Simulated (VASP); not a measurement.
# F2 in VASP: notebook, part 2 of 3

VASP 6.6.1. Earlier steps stand in the parts before.

### Step 3. Relaxation of the atoms, PBEsol

The input, INCAR:

```
ALGO     = Normal         # electronic algorithm
EDIFF    = 1E-7           # SCF threshold, eV
EDIFFG   = -0.005         # ionic threshold
ENCUT    = 520            # plane-wave cutoff, eV
GGA      = PS             # functional
IBRION   = 2              # ionic algorithm
ISIF     = 2              # what is computed and relaxed
ISMEAR   = 0              # smearing method
ISYM     = 0            
LASPH    = True           # aspherical terms in the spheres
LCHARG   = False          # write CHGCAR
LREAL    = False          # projectors in reciprocal space
LWAVE    = False          # write WAVECAR
NELM     = 100            # most SCF steps
NSW      = 90             # ionic steps
PREC     = Accurate       # precision mode
SIGMA    = 0.02           # smearing width, eV
```

The input, KPOINTS:

```
k-points
0
Gamma
  1 1 1
```

The input, POSCAR:

```
F
1.0
   10.0000000000      0.0000000000      0.0000000000
    0.0000000000     10.5000000000      0.0000000000
    0.0000000000      0.0000000000     11.0000000000
F
2
Direct
    0.5000000000      0.5000000000      0.4359090900
    0.5000000000      0.5000000000      0.5640909100
```

Potentials or basis: VASP PAW PBE potentials, release 64 (F).

Launch:

```bash
> cat potpaw_PBE.64/F/POTCAR > POTCAR
> mpirun -np 1 vasp_std > vasp.out
```

OUTCAR:

```text
EDIFF = 1E-7
   EDIFFG = -0.005
   ENCUT = 520
   GGA = PS
   IBRION = 2
   ISIF = 2
   ISMEAR = 0
   ISYM = 0
   LASPH = True
   LREAL = False
   NELM = 100
   NSW = 90
   PREC = Accurate

 ion  position               nearest neighbor table
   1  0.500  0.500  0.436-   2 1.41
   2  0.500  0.500  0.564-   1 1.41

IMPORTANT INFORMATION: All symmetrisations will be switched off!
NOSYMM: (Re-)initialisation of all symmetry stuff for point group C_1.

----------------------------------------------------------------------------------------

                                     Primitive cell

  volume of cell :    1155.0000

  direct lattice vectors                    reciprocal lattice vectors
    10.000000000  0.000000000  0.000000000     0.100000000  0.000000000  0.000000000
     0.000000000 10.500000000  0.000000000     0.000000000  0.095238095  0.000000000
     0.000000000  0.000000000 11.000000000     0.000000000  0.000000000  0.090909091

  length of vectors
    10.000000000 10.500000000 11.000000000     0.100000000  0.095238095  0.090909091

  position of ions in fractional coordinates (direct lattice)
     0.500000000  0.500000000  0.435909090
     0.500000000  0.500000000  0.564090910

  ion indices of the primitive-cell ions
   primitive index   ion index
                 1           1
                 2           2

----------------------------------------------------------------------------------------

 KPOINTS: k-points

Automatic generation of k-mesh.
 Grid dimensions read from file:
 generate k-points for:    1    1    1

 Generating k-lattice:

  Cartesian coordinates                     Fractional coordinates (reciprocal lattice)
     0.100000000  0.000000000  0.000000000     1.000000000  0.000000000  0.000000000
     0.000000000  0.095238095  0.000000000     0.000000000  1.000000000  0.000000000
     0.000000000  0.000000000  0.090909091     0.000000000  0.000000000  1.000000000

  Length of vectors
     0.100000000  0.095238095  0.090909091

[... 43 lines left out ...]
   EFERMI =   0.00;   METHOD = LEGACY
   ISMEAR =     0;   SIGMA  =   0.02  broadening in eV -4-tet -1-fermi 0-gaus
   EFERMI_NEDOS =   21; number of points for ismear=-14 and -15
   IALGO  =     38    algorithm
   IMIX   =      4    mixing-type and parameters
     AMIX     =   0.40;   BMIX     =  1.00
     AMIX_MAG =   1.60;   BMIX_MAG =  1.00
  volume/ion in A,a.u.               =     577.50      3897.16
  Fermi-wavevector in a.u.,A,eV,Ry     =   0.376060  0.710650  1.924149  0.141421
  Thomas-Fermi vector in A             =   1.307622
   LORBIT       =      0    0 simple, 1 ext, 2 COOP (PROOUT), +10 PAW based schemes
   GGA     = PS    functional components
   LHFCALC =     F    Hartree Fock is set to
   AEXX    =    0.0000 exact exchange contribution
   IVDW    =     0    specifies the selected vdW correction
   LEPSILON=     F    determine dielectric tensor
   LRPA    =     F    only Hartree local field effects (RPA)
 conjugate gradient relaxation of ions
 non-spin polarized calculation
 Gauss-broadening in eV      SIGMA  =   0.02
  energy-cutoff  :      520.00
  volume of cell :     1155.00
 maximum number of plane-waves:     31095
 NGX is ok and might be reduce to    80
   NGX = 37   NGY = 39   NGZ = 41

--------------------------------------- Ionic step        1  -------------------------------------------

 number of electron      13.9999989 magnetization

 Free energy of the ion-electron system (eV)
  ---------------------------------------------------
  ext. energy  EPLUGINS =         0.00000000
  ---------------------------------------------------
  free energy    TOTEN  =        -3.86667102 eV

  energy without entropy =       -3.86667102  energy(sigma->0) =       -3.86667102

------------------------ aborting loop because EDIFF is reached ----------------------------------------

  FORCE on cell =-STRESS in cart. coord.  units (eV):
  Direction    XX          YY          ZZ          XY          YZ          ZX
  --------------------------------------------------------------------------------------
  -------------------------------------------------------------------------------------
  Total       -0.1194206     -0.1241668     -0.1255070      0.0000000      0.0000000      0.0000000
  in kB       -0.1656562     -0.1722400     -0.1740991      0.0000000      0.0000000      0.0000000
  external PRESSURE =      -0.1706651 kB  Pullay stress =       0.0000000 kB
[... 59 lines left out ...]
--------------------------------------- Ionic step        3  -------------------------------------------

 number of electron      13.9999989 magnetization

 Free energy of the ion-electron system (eV)
  ---------------------------------------------------
  ext. energy  EPLUGINS =         0.00000000
  ---------------------------------------------------
  free energy    TOTEN  =        -3.86667672 eV

  energy without entropy =       -3.86667672  energy(sigma->0) =       -3.86667672

 E-fermi :  -9.1069     XC(G=0):  -0.4479

 val. band max:       -9.2633936819   @ k =   0.0000   0.0000   0.0000
 cond. band min:      -5.7504042890   @ k =   0.0000   0.0000   0.0000
 fundamental gap:      3.5129893929
 Fermi energy:        -9.1069143937

 k-point     1 :       0.0000    0.0000    0.0000
  band No.  band energies     occupation
      1     -33.9026      2.00000
      2     -27.4140      2.00000
      3     -15.3455      2.00000
      4     -12.7124      2.00000
      5     -12.7124      2.00000
      6      -9.2634      2.00000
      7      -9.2634      2.00000
      8      -5.7504      0.00000
      9      -0.2311      0.00000
     10       1.0021      0.00000
     11       1.0250      0.00000
[... 27 lines left out ...]
  FREE ENERGIE OF THE ION-ELECTRON SYSTEM (eV)
  ---------------------------------------------------
  free  energy   TOTEN  =        -3.8666767234 eV

  energy  without entropy=       -3.8666767234  energy(sigma->0) =       -3.86667672

 reached required accuracy - stopping structural energy minimisation
```

It took 1.8 min on 1 thread of Intel Xeon 6975P-C (Granite Rapids), shared host; peak memory 1 GiB.

What came out:

* Free energy: -3.8667 eV
* Energy gained by relaxing: 0.0 meV/atom
* Ionic steps: 3
* Gap between the frontier levels: 3.51 eV

Final structure:
```
F
1.0
    10.00000    0.00000    0.00000
     0.00000   10.50000    0.00000
     0.00000    0.00000   11.00000
F
2
Direct
  0.50000 0.50000 0.43594
  0.50000 0.50000 0.56407
```

Caveat: the PAW data sets were made with another functional, which shifts forces and pressure a little.

### Step 4. Single point, PBEsol

The input, INCAR:

```
  PREC = Accurate
  ENCUT = 520
  EDIFF = 1E-7
  ISMEAR = 0
  SIGMA = 0.02
  LREAL = F
  LASPH = T
  NELM = 100
  ALGO = Normal
  ISIF = 2
  LWAVE = F
  LCHARG = F
  GGA = PS
```

The input, KPOINTS:

```
Automatic mesh
0
Gamma
  1 1 1
```

POSCAR is that of step 3.

Launch:

```bash
> cat potpaw_PBE.64/F/POTCAR > POTCAR
> mpirun -np 1 vasp_std > vasp.out
```

It took 56 s on 1 thread of Intel Xeon 6975P-C (Granite Rapids), shared host; peak memory 0.87 GiB.

Results (log left out):

```yaml
Free_energy: -3.8667 eV
Largest_force: 0.021 eV/Å
Gap_between_the_frontier_levels: 3.51 eV
```

Forces in eV/Å, atoms in the order of the input:
```
F    0.000  0.000  0.021
F    0.000  0.000 -0.021
```

Levels at points of the mesh, in eV from the valence-band top:
```tsv
k point	band 4	band 5	band 6	band 7	band 8	band 9	band 10	band 11
(0.00, 0.00, 0.00)	-3.44	-3.44	0.00	0.00	3.51	9.03	10.27	10.29
```

Caveat: the PAW data sets were made with another functional, which shifts forces and pressure a little.

### Step 5. Relaxation of the atoms, PBEsol

The input, INCAR:

```
ALGO     = Normal         # electronic algorithm
EDIFF    = 1E-7           # SCF threshold, eV
EDIFFG   = -0.005         # ionic threshold
ENCUT    = 500            # plane-wave cutoff, eV
GGA      = PS             # functional
IBRION   = 2              # ionic algorithm
ISIF     = 2              # what is computed and relaxed
ISMEAR   = 0              # smearing method
ISYM     = 0            
LASPH    = True           # aspherical terms in the spheres
LCHARG   = False          # write CHGCAR
LREAL    = False          # projectors in reciprocal space
LWAVE    = False          # write WAVECAR
NELM     = 100            # most SCF steps
NSW      = 90             # ionic steps
PREC     = Accurate       # precision mode
SIGMA    = 0.02           # smearing width, eV
```

The input, KPOINTS:

```
k-points
0
Gamma
  1 1 1
```

POSCAR is that of step 4.

Potentials or basis: VASP PAW PBE potentials, release 64 (F).

Launch:

```bash
> cat potpaw_PBE.64/F/POTCAR > POTCAR
> mpirun -np 1 vasp_std > vasp.out
```

OUTCAR:

```text
EDIFF = 1E-7
   EDIFFG = -0.005
   ENCUT = 500
   GGA = PS
   IBRION = 2
   ISIF = 2
   ISMEAR = 0
   ISYM = 0
   LASPH = True
   LREAL = False
   NELM = 100
   NSW = 90
   PREC = Accurate

 ion  position               nearest neighbor table
   1  0.500  0.500  0.436-   2 1.41
   2  0.500  0.500  0.564-   1 1.41

IMPORTANT INFORMATION: All symmetrisations will be switched off!
NOSYMM: (Re-)initialisation of all symmetry stuff for point group C_1.

----------------------------------------------------------------------------------------

                                     Primitive cell

  volume of cell :    1155.0000

  direct lattice vectors                    reciprocal lattice vectors
    10.000000000  0.000000000  0.000000000     0.100000000  0.000000000  0.000000000
     0.000000000 10.500000000  0.000000000     0.000000000  0.095238095  0.000000000
     0.000000000  0.000000000 11.000000000     0.000000000  0.000000000  0.090909091

  length of vectors
    10.000000000 10.500000000 11.000000000     0.100000000  0.095238095  0.090909091

  position of ions in fractional coordinates (direct lattice)
     0.500000000  0.500000000  0.435909090
     0.500000000  0.500000000  0.564090910

  ion indices of the primitive-cell ions
   primitive index   ion index
                 1           1
                 2           2

----------------------------------------------------------------------------------------

 KPOINTS: k-points

Automatic generation of k-mesh.
 Grid dimensions read from file:
 generate k-points for:    1    1    1

 Generating k-lattice:

  Cartesian coordinates                     Fractional coordinates (reciprocal lattice)
     0.100000000  0.000000000  0.000000000     1.000000000  0.000000000  0.000000000
     0.000000000  0.095238095  0.000000000     0.000000000  1.000000000  0.000000000
     0.000000000  0.000000000  0.090909091     0.000000000  0.000000000  1.000000000

  Length of vectors
     0.100000000  0.095238095  0.090909091

[... 43 lines left out ...]
   EFERMI =   0.00;   METHOD = LEGACY
   ISMEAR =     0;   SIGMA  =   0.02  broadening in eV -4-tet -1-fermi 0-gaus
   EFERMI_NEDOS =   21; number of points for ismear=-14 and -15
   IALGO  =     38    algorithm
   IMIX   =      4    mixing-type and parameters
     AMIX     =   0.40;   BMIX     =  1.00
     AMIX_MAG =   1.60;   BMIX_MAG =  1.00
  volume/ion in A,a.u.               =     577.50      3897.16
  Fermi-wavevector in a.u.,A,eV,Ry     =   0.376060  0.710650  1.924149  0.141421
  Thomas-Fermi vector in A             =   1.307622
   LORBIT       =      0    0 simple, 1 ext, 2 COOP (PROOUT), +10 PAW based schemes
   GGA     = PS    functional components
   LHFCALC =     F    Hartree Fock is set to
   AEXX    =    0.0000 exact exchange contribution
   IVDW    =     0    specifies the selected vdW correction
   LEPSILON=     F    determine dielectric tensor
   LRPA    =     F    only Hartree local field effects (RPA)
 conjugate gradient relaxation of ions
 non-spin polarized calculation
 Gauss-broadening in eV      SIGMA  =   0.02
  energy-cutoff  :      500.00
  volume of cell :     1155.00
 maximum number of plane-waves:     29299
 NGX is ok and might be reduce to    80
   NGX = 37   NGY = 39   NGZ = 41

--------------------------------------- Ionic step        1  -------------------------------------------

 number of electron      13.9999988 magnetization

 Free energy of the ion-electron system (eV)
  ---------------------------------------------------
  ext. energy  EPLUGINS =         0.00000000
  ---------------------------------------------------
  free energy    TOTEN  =        -3.86393800 eV

  energy without entropy =       -3.86393800  energy(sigma->0) =       -3.86393800

------------------------ aborting loop because EDIFF is reached ----------------------------------------

  FORCE on cell =-STRESS in cart. coord.  units (eV):
  Direction    XX          YY          ZZ          XY          YZ          ZX
  --------------------------------------------------------------------------------------
  -------------------------------------------------------------------------------------
  Total       -0.2174756     -0.2214748     -0.1678318      0.0000000      0.0000000     -0.0000001
  in kB       -0.3016748     -0.3072224     -0.2328106      0.0000000      0.0000000     -0.0000001
  external PRESSURE =      -0.2805693 kB  Pullay stress =       0.0000000 kB
[... 59 lines left out ...]
--------------------------------------- Ionic step        3  -------------------------------------------

 number of electron      13.9999988 magnetization

 Free energy of the ion-electron system (eV)
  ---------------------------------------------------
  ext. energy  EPLUGINS =         0.00000000
  ---------------------------------------------------
  free energy    TOTEN  =        -3.86394264 eV

  energy without entropy =       -3.86394264  energy(sigma->0) =       -3.86394264

 E-fermi :  -9.1078     XC(G=0):  -0.4497

 val. band max:       -9.2647052315   @ k =   0.0000   0.0000   0.0000
 cond. band min:      -5.7521816790   @ k =   0.0000   0.0000   0.0000
 fundamental gap:      3.5125235526
 Fermi energy:        -9.1077766539

 k-point     1 :       0.0000    0.0000    0.0000
  band No.  band energies     occupation
      1     -33.9023      2.00000
      2     -27.4143      2.00000
      3     -15.3468      2.00000
      4     -12.7133      2.00000
      5     -12.7133      2.00000
      6      -9.2647      2.00000
      7      -9.2647      2.00000
      8      -5.7522      0.00000
      9      -0.2322      0.00000
     10       1.0004      0.00000
     11       1.0237      0.00000
[... 27 lines left out ...]
  FREE ENERGIE OF THE ION-ELECTRON SYSTEM (eV)
  ---------------------------------------------------
  free  energy   TOTEN  =        -3.8639426410 eV

  energy  without entropy=       -3.8639426410  energy(sigma->0) =       -3.86394264

 reached required accuracy - stopping structural energy minimisation
```

CONTCAR:

```text
F
   1.00000000000000
    10.0000000000000000    0.0000000000000000    0.0000000000000000
     0.0000000000000000   10.5000000000000000    0.0000000000000000
     0.0000000000000000    0.0000000000000000   11.0000000000000000
  F
     2
Direct
     0.5000000000409015    0.5000000000092545    0.4359325622225867
     0.4999999999590985    0.4999999999907456    0.5640674377774133

  0.00000000E+00  0.00000000E+00  0.00000000E+00
  0.00000000E+00  0.00000000E+00  0.00000000E+00
```

Wall time 92 s (1 thread of Intel Xeon 6975P-C (Granite Rapids), shared host); peak memory 0.99 GiB.

What came out:

- Free energy: -3.8639 eV
- Energy gained by relaxing: 0.0 meV/atom
- Ionic steps: 3
- Gap between the frontier levels: 3.51 eV

Final structure:
```yaml
crystal:
  lattice:
    - [10.00000, 0.00000, 0.00000]
    - [0.00000, 10.50000, 0.00000]
    - [0.00000, 0.00000, 11.00000]
  atoms:
    - { symbol: F, position: [0.50000, 0.50000, 0.43593] }
    - { symbol: F, position: [0.50000, 0.50000, 0.56407] }
```

Levels at points of the mesh, in eV from the valence-band top:
```
           k point  band 3  band 4  band 5  band 6  band 7  band 8  band 9  band 10  band 11
(0.00, 0.00, 0.00)   -6.08   -3.45   -3.45    0.00    0.00    3.51    9.03    10.27    10.29
```

Caveat: the PAW data sets were made with another functional, which shifts forces and pressure a little.

(Continued in part 3 of 3.)
